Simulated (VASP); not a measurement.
# GaSb4 (P4/mmm) in VASP: further runs

The runs below take GaSb4 through relaxation of cell and atoms, with PBE.

Program: VASP 6.6.1. These are calculated values, not measurements. Logs are shortened: lines on timing, memory, paths and dates and some standing lists are left out, and cuts for length are marked.

## (1) The cell of the first run

Symmetry: P4/mmm, No. 123, tetragonal system. The conventional cell has a = 4.486 Å, b = 4.486 Å, c = 7.344 Å, α = 90.00°, β = 90.00°, γ = 90.00°. Ga (site symmetry 4/mmm) has 8 Sb at 3.12 Å within 4.1 Å. Within 4.0 Å of Sb (site symmetry 2mm) lie 5 Sb at 3.00 to 3.17 Å and 2 Ga at 3.12 Å.

The cell was generated, and may not be a known phase.

## (2) Relaxation of cell and atoms, PBE

Input file INCAR:

```
SYSTEM = GaSb4
PREC = Accurate ; ENCUT = 600
EDIFF = 1E-6 ; ISMEAR = 0
SIGMA = 0.1 ; LREAL = .FALSE.
LASPH = .TRUE. ; NELM = 80
ALGO = Fast ; ISIF = 3
LWAVE = .FALSE. ; LCHARG = .FALSE.
GGA = PE ; IBRION = 2
NSW = 90 ; EDIFFG = -0.04
```

Input file KPOINTS:

```
regular mesh
0
G
  4 4 4
  0 0 0
```

Input file POSCAR:

```
GaSb4
1.0
    4.4861320622      0.0000000000      0.0000000000
    0.0000000000      4.4861320622      0.0000000000
    0.0000000000      0.0000000000      7.3443225874
Ga Sb
1 4
Direct
    0.5000000000      0.5000000000      0.0000000000
    0.0000000000      0.5000000000      0.7044708781
    0.5000000000      0.0000000000      0.7044708781
    0.0000000000      0.5000000000      0.2955291219
    0.5000000000      0.0000000000      0.2955291219
```

Potentials or basis: VASP PAW PBE potentials, release 64 (Ga_d, Sb).

Started as:

```
$ cat potpaw_PBE.64/Ga_d/POTCAR potpaw_PBE.64/Sb/POTCAR > POTCAR
$ mpirun -np 1 vasp_std > vasp.out
```

OUTCAR:

```text
SYSTEM = GaSb4
   PREC = Accurate
   ENCUT = 600
   EDIFF = 1E-6
   ISMEAR = 0
   LREAL = .FALSE.
   LASPH = .TRUE.
   NELM = 80
   ISIF = 3
   GGA = PE
   IBRION = 2
   NSW = 90
   EDIFFG = -0.04

 ion  position               nearest neighbor table
   1  0.500  0.500  0.000-   2 3.12   3 3.12   4 3.12   5 3.12   3 3.12   5 3.12   2 3.12   4 3.12

   2  0.000  0.500  0.704-   4 3.00   1 3.12   1 3.12   3 3.17   3 3.17   3 3.17   3 3.17
   3  0.500  0.000  0.704-   5 3.00   1 3.12   1 3.12   2 3.17   2 3.17   2 3.17   2 3.17
   4  0.000  0.500  0.296-   2 3.00   1 3.12   1 3.12   5 3.17   5 3.17   5 3.17   5 3.17
   5  0.500  0.000  0.296-   3 3.00   1 3.12   1 3.12   4 3.17   4 3.17   4 3.17   4 3.17

  LATTYP: Found a simple tetragonal cell.
 ALAT       =     4.4861320622
 C/A-ratio  =     1.6371168939

  Lattice vectors:

 A1 = (   4.4861320622,   0.0000000000,   0.0000000000)
 A2 = (   0.0000000000,   4.4861320622,   0.0000000000)
 A3 = (   0.0000000000,   0.0000000000,   7.3443225874)

Analysis of symmetry for initial positions (statically):
=====================================================================
 Subroutine PRICEL returns:
 Original cell was already a primitive cell.

 Routine SETGRP: Setting up the symmetry group for a
 simple tetragonal supercell.

 Subroutine GETGRP returns: Found 16 space group operations
 (whereof 16 operations were pure point group operations)
 out of a pool of 16 trial point group operations.

The static configuration has the point symmetry D_4h.

Analysis of symmetry for dynamics (positions and initial velocities):
=====================================================================
 Subroutine PRICEL returns:
 Original cell was already a primitive cell.

 Routine SETGRP: Setting up the symmetry group for a
 simple tetragonal supercell.

 Subroutine GETGRP returns: Found 16 space group operations
 (whereof 16 operations were pure point group operations)
 out of a pool of 16 trial point group operations.

The dynamic configuration has the point symmetry D_4h.

 Subroutine INISYM returns: Found 16 space group operations
 (whereof 16 operations are pure point group operations),
[... 155 lines left out ...]
  in kB        2.6198938      2.6198938     -3.5890023      0.0000000      0.0000000     -0.0000000
  external PRESSURE =       0.5502618 kB  Pullay stress =       0.0000000 kB

 VOLUME and BASIS-vectors are now :
 -----------------------------------------------------------------------------
  energy-cutoff  :      600.00
  volume of cell :      147.81
      direct lattice vectors                 reciprocal lattice vectors
     4.486132062  0.000000000  0.000000000     0.222909176  0.000000000  0.000000000
     0.000000000  4.486132062  0.000000000     0.000000000  0.222909176  0.000000000
     0.000000000  0.000000000  7.344322587     0.000000000  0.000000000  0.136159596

 POSITION                                       TOTAL-FORCE (eV/Angst)
 -----------------------------------------------------------------------------------
      2.24307      2.24307      0.00000         0.000000     -0.000000      0.000000
      0.00000      2.24307      5.17386        -0.000000     -0.000000      0.003968
      2.24307      0.00000      5.17386        -0.000000      0.000000      0.003968
      0.00000      2.24307      2.17046        -0.000000     -0.000000     -0.003968
      2.24307      0.00000      2.17046         0.000000      0.000000     -0.003968
 -----------------------------------------------------------------------------------
    total drift:                                0.000000      0.000000      0.000000

  FREE ENERGIE OF THE ION-ELECTRON SYSTEM (eV)
  ---------------------------------------------------
  free  energy   TOTEN  =       -18.9525989937 eV

  energy  without entropy=      -18.9359265978  energy(sigma->0) =      -18.94426280

--------------------------------------- Ionic step        2  -------------------------------------------

 number of electron      32.9999996 magnetization

 Free energy of the ion-electron system (eV)
  ---------------------------------------------------
  ext. energy  EPLUGINS =         0.00000000
  ---------------------------------------------------
  free energy    TOTEN  =       -18.95431279 eV

  energy without entropy =      -18.93770236  energy(sigma->0) =      -18.94600757

 E-fermi :   6.3528     XC(G=0):  -9.4482

 val. band max:        6.2916311882   @ k =   0.2500   0.2500   0.0000
 cond. band min:       6.3834742182   @ k =   0.5000   0.0000   0.0000
 fundamental gap:      0.0918430300
 Fermi energy:         6.3527919935

 k-point     1 :       0.0000    0.0000    0.0000
  band No.  band energies     occupation
      1      -8.6591      2.00000
      2      -8.6591      2.00000
      3      -8.6556      2.00000
      4      -8.6505      2.00000
      5      -8.6333      2.00000
      6      -5.8607      2.00000
[... 403 lines left out ...]
     19       7.8991      0.00000
     20      10.2652      0.00000

------------------------ aborting loop because EDIFF is reached ----------------------------------------

  FORCE on cell =-STRESS in cart. coord.  units (eV):
  Direction    XX          YY          ZZ          XY          YZ          ZX
  --------------------------------------------------------------------------------------
  -------------------------------------------------------------------------------------
  Total        0.1224128      0.1224128     -0.1996446      0.0000000      0.0000000      0.0000000
  in kB        1.3249755      1.3249755     -2.1609202      0.0000000      0.0000000      0.0000000
  external PRESSURE =       0.1630102 kB  Pullay stress =       0.0000000 kB

 VOLUME and BASIS-vectors are now :
 -----------------------------------------------------------------------------
  energy-cutoff  :      600.00
  volume of cell :      148.02
      direct lattice vectors                 reciprocal lattice vectors
     4.496593761  0.000000000 -0.000000000     0.222390559 -0.000000000 -0.000000000
     0.000000000  4.496593761 -0.000000000    -0.000000000  0.222390559 -0.000000000
     0.000000000  0.000000000  7.320860214     0.000000000  0.000000000  0.136595970

 POSITION                                       TOTAL-FORCE (eV/Angst)
 -----------------------------------------------------------------------------------
      2.24830      2.24830     -0.00000        -0.000000     -0.000000      0.000000
      4.49659      2.24830      5.15752         0.000000      0.000000      0.003080
      2.24830      0.00000      5.15752         0.000000      0.000000      0.003080
      4.49659      2.24830      2.16334        -0.000000     -0.000000     -0.003080
      2.24830      0.00000      2.16334        -0.000000     -0.000000     -0.003080
 -----------------------------------------------------------------------------------
    total drift:                                0.000000      0.000000      0.000000

  FREE ENERGIE OF THE ION-ELECTRON SYSTEM (eV)
  ---------------------------------------------------
  free  energy   TOTEN  =       -18.9543127919 eV

  energy  without entropy=      -18.9377023555  energy(sigma->0) =      -18.94600757

 reached required accuracy - stopping structural energy minimisation
```

Wall time 3 min (1 thread of Oxide Virtual Turin-like, shared host); peak memory 0.27 GiB.

What came out:

```yaml
Free_energy: -18.9543 eV
Relaxed_volume: 29.60 Å³/atom
Relaxed_cell: a = 4.497 Å, b = 4.497 Å, c = 7.321 Å, α = 90.00°, β = 90.00°, γ = 90.00°
Space_group_after_relaxing_to_0.1_Å: P4/mmm (No. 123)
Energy_gained_by_relaxing: 0.3 meV/atom
Ionic_steps: 2
Pressure_after_relaxing: 0.0 GPa
Largest_force_after_relaxing: 0.003 eV/Å
```

Forces in eV/Å, atoms in the order of the input:
```
Ga   0.000  0.000  0.000
Sb   0.000  0.000  0.003
Sb   0.000  0.000  0.003
Sb   0.000  0.000 -0.003
Sb   0.000  0.000 -0.003
```

Stress tensor (GPa, compression positive):
```
 0.13  0.00  0.00
 0.00  0.13  0.00
 0.00  0.00 -0.22
```

Step by step:
```csv
step,energy change (eV),largest force (eV/Å),pressure (GPa),volume (Å³)
1,0.0000,0.0040,0.06,147.81
2,-0.0017,0.0031,0.02,148.02
```

Final structure:
```
Ga Sb
1.0
     4.49659    0.00000    0.00000
     0.00000    4.49659    0.00000
     0.00000    0.00000    7.32086
Ga Sb
1 4
Direct
  0.50000 0.50000 0.00000
  0.00000 0.50000 0.70450
  0.50000 0.00000 0.70450
  0.00000 0.50000 0.29550
  0.50000 0.00000 0.29550
```

Caveat: the highest band isn't always empty, so the run may have too few bands; spin-orbit coupling is left out, which moves the levels of the heavy elements.

## (3) Relaxation of cell and atoms, PBE

Input file INCAR:

```
SYSTEM = GaSb4
PREC = Accurate ; ENCUT = 600
EDIFF = 1E-6 ; ISMEAR = 0
SIGMA = 0.1 ; LREAL = .FALSE.
LASPH = .TRUE. ; NELM = 60
ALGO = Fast ; ISIF = 3
LWAVE = .FALSE. ; LCHARG = .FALSE.
GGA = PE ; IBRION = 2
NSW = 100 ; EDIFFG = -0.01
```

Input file KPOINTS:

```
Automatic mesh
0
G
  8 8 6
  0 0 0
```

POSCAR is that of step 2.

Potentials or basis: VASP PAW PBE potentials, release 64 (Ga_d, Sb).

Started as:

```
$ cat potpaw_PBE.64/Ga_d/POTCAR potpaw_PBE.64/Sb/POTCAR > POTCAR
$ mpirun -np 1 vasp_std > vasp.out
```

Run time: 17 min. Hardware: 1 thread of Oxide Virtual Turin-like, shared host; peak memory 0.39 GiB.

It converged, with:

```
Free energy                           : -18.8726 eV
Relaxed volume                        : 29.90 Å³/atom
Relaxed cell                          : a = 4.535 Å, b = 4.535 Å, c = 7.269 Å, α = 90.00°, β = 90.00°, γ = 90.00°
Space group after relaxing (to 0.1 Å) : P4/mmm (No. 123)
Energy gained by relaxing             : 2.4 meV/atom
Ionic steps                           : 7
Pressure after relaxing               : 0.0 GPa
Band gap on the k mesh                : zero (an odd number of electrons rules out a gap without spin polarisation)
```

Step by step:
```csv
step,energy change (eV),largest force (eV/Å),pressure (GPa),volume (Å³)
1,0.0000,0.1136,0.31,147.81
2,-0.0095,0.0688,0.01,149.03
3,-0.0118,0.0260,-0.18,150.01
4,-0.0121,0.0148,0.09,149.28
5,-0.0122,0.0006,-0.05,149.54
6,-0.0122,0.0025,0.02,149.49
7,-0.0122,0.0008,0.00,149.52
```

Final structure:
```
Ga Sb
1.0
     4.53537    0.00000    0.00000
     0.00000    4.53537    0.00000
     0.00000    0.00000    7.26885
Ga Sb
1 4
Cartesian
  2.2677 2.2677 0.0000
  0.0000 2.2677 5.1095
  2.2677 0.0000 5.1095
  0.0000 2.2677 2.1593
  2.2677 0.0000 2.1593
```

Levels at points of the mesh, in eV from the Fermi level:
```csv
k point,band 14,band 15,band 16,band 17,band 18,band 19
"(0.00, 0.00, 0.00)",-1.98,-1.10,-0.87,0.03,1.72,1.72
"(0.50, 0.00, 0.00)",-1.24,-0.91,-0.38,-0.11,0.19,0.36
"(0.50, 0.50, 0.00)",-3.50,-3.50,-2.76,2.30,2.86,2.86
"(0.00, 0.00, 0.50)",-2.60,-2.60,-0.07,1.31,1.82,2.70
"(0.50, 0.00, 0.50)",-1.12,-1.10,-1.01,-0.99,-0.73,-0.06
"(0.50, 0.50, 0.50)",-1.85,-1.85,-1.11,-0.51,-0.51,1.71
```

Caveat: the highest band isn't always empty, so the run may have too few bands; spin-orbit coupling is left out, which moves the levels of the heavy elements; an odd number of electrons without spin polarisation forces a metal; a magnetic or distorted state may lie lower.

Refining the calculation:

The output of one of the VASP runs behind these results (GaSb4, PBE, 4×4×4 mesh) holds a warning:

```
Your highest band is occupied at some k-points! Unless you are
performing a calculation for an insulator or semiconductor, without
unoccupied bands, you have included TOO FEW BANDS!! Please increase
the parameter NBANDS in file INCAR to ensure that the highest band
is unoccupied at all k-points. It is always recommended to include
a few unoccupied bands to accelerate the convergence of
molecular-dynamics runs (even for insulators or semiconductors),
since the presence of unoccupied bands improves wavefunction
prediction and helps to suppress 'band-crossings'.
```

With 20 bands the highest one wasn't always empty. A run without an empty band can't tell whether further states should be occupied, and if they should, its results are off.

The run was repeated with this line in the INCAR, all else as before:

```
NBANDS = 28
```

The warning no longer appears.

|  | first run | second run |
| --- | --- | --- |
| energy per atom, σ → 0 (eV) | -3.7892 | -3.7892 |
| relaxed volume per atom (Å³) | 29.60 | 29.61 |
| relaxed length of the first cell vector (Å) | 4.497 | 4.497 |
| relaxed length of the third cell vector (Å) | 7.321 | 7.321 |

Here the values hardly move, which could only be known by checking.

Both runs used VASP 6.6.1, the later one in a build with local bug fixes. The second took 66 s on one core of an Intel Xeon 6975P-C, on a shared host.
